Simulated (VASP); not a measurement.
Wanted: the native input for a VASP 6.6.1 run.

- Task: relaxation of cell and atoms
- Functional: PBE
- Potentials or basis: VASP PAW PBE potentials, release 64 (Ga_d, Si, P)
- Cutoff: 600 eV
- k mesh: 6 × 6 × 4
- Occupations: gaussian, width 0.1 eV
- Spin: no spin polarisation
- Dipole correction: no
- Further INCAR settings: ALGO = Normal; EDIFF = 1e-07; IBRION = 2; EDIFFG = -0.04; NSW = 90; ISIF = 3

The structure of GaSiP lies in POSCAR:

```
GaSiP
1.0
    3.7294447896      0.0000000000      0.0000000000
    0.0000000000      3.7294447896      0.0000000000
    0.0000000000      0.0000000000      6.5633578071
Ga Si P
2 2 2
Direct
    0.5000000000      0.0000000000      0.2055000000
    0.0000000000      0.5000000000      0.7945000000
    0.5000000000      0.0000000000      0.6485000000
    0.0000000000      0.5000000000      0.3515000000
    0.0000000000      0.0000000000      0.0000000000
    0.5000000000      0.5000000000      0.0000000000
```

The input as run:

INCAR

```
PREC = Accurate
ENCUT = 600
EDIFF = 1E-7
ISMEAR = 0
SIGMA = 0.1
LREAL = False
LASPH = True
NELM = 60
ALGO = Normal
ISIF = 3
LWAVE = False
LCHARG = False
GGA = PE
IBRION = 2
NSW = 90
EDIFFG = -0.04
```

KPOINTS

```
Automatic mesh
0
Gamma
  6 6 4
```

Potentials or basis: VASP PAW PBE potentials, release 64 (Ga_d, Si, P).

Launch:

```bash
$ cat potpaw_PBE.64/Ga_d/POTCAR potpaw_PBE.64/Si/POTCAR potpaw_PBE.64/P/POTCAR > POTCAR
$ mpirun -np 1 vasp_std > vasp.out
```

Results of the run:

```
Relaxed volume                        : 17.24 Å³/atom
Relaxed cell                          : a = 3.356 Å, b = 3.356 Å, c = 9.183 Å, α = 90.00°, β = 90.00°, γ = 90.00°
Space group after relaxing (to 0.1 Å) : P4/nmm (No. 129)
Energy gained by relaxing             : 617.4 meV/atom
Ionic steps                           : 42
Pressure after relaxing               : 0.0 GPa
Largest force after relaxing          : 0.040 eV/Å
```

Caveat: the highest band isn't always empty, so the run may have too few bands; a cell axis changed by over 15 % at a fixed basis, so the end point is rough.

Run time: 39 min on 1 thread of Oxide Virtual Turin-like Processor (shared host), peak memory 0.23 GiB.

Follow-up:

The output of the VASP run above holds a warning:

```
Your highest band is occupied at some k-points! Unless you are
performing a calculation for an insulator or semiconductor, without
unoccupied bands, you have included TOO FEW BANDS!! Please increase
the parameter NBANDS in file INCAR to ensure that the highest band
is unoccupied at all k-points. It is always recommended to include
a few unoccupied bands to accelerate the convergence of
molecular-dynamics runs (even for insulators or semiconductors),
since the presence of unoccupied bands improves wavefunction
prediction and helps to suppress 'band-crossings'.
```

With 26 bands the highest one wasn't always empty. A run without an empty band can't tell whether further states should be occupied, and if they should, its results are off.

The run was repeated with this line in the INCAR, and nothing else changed:

```
NBANDS = 37
```

The warning no longer appears.

|  | first run | second run |
| --- | --- | --- |
| relaxed volume per atom (Å³) | 17.24 | 17.27 |
| relaxed length of the first cell vector (Å) | 3.356 | 3.354 |
| relaxed length of the third cell vector (Å) | 9.183 | 9.211 |

Here the values hardly move, which could only be known by checking.

Both runs used VASP 6.6.1, the later one in a build with local bug fixes. The second took 22 min on one core of an Intel Xeon 6975P-C, on a shared host.
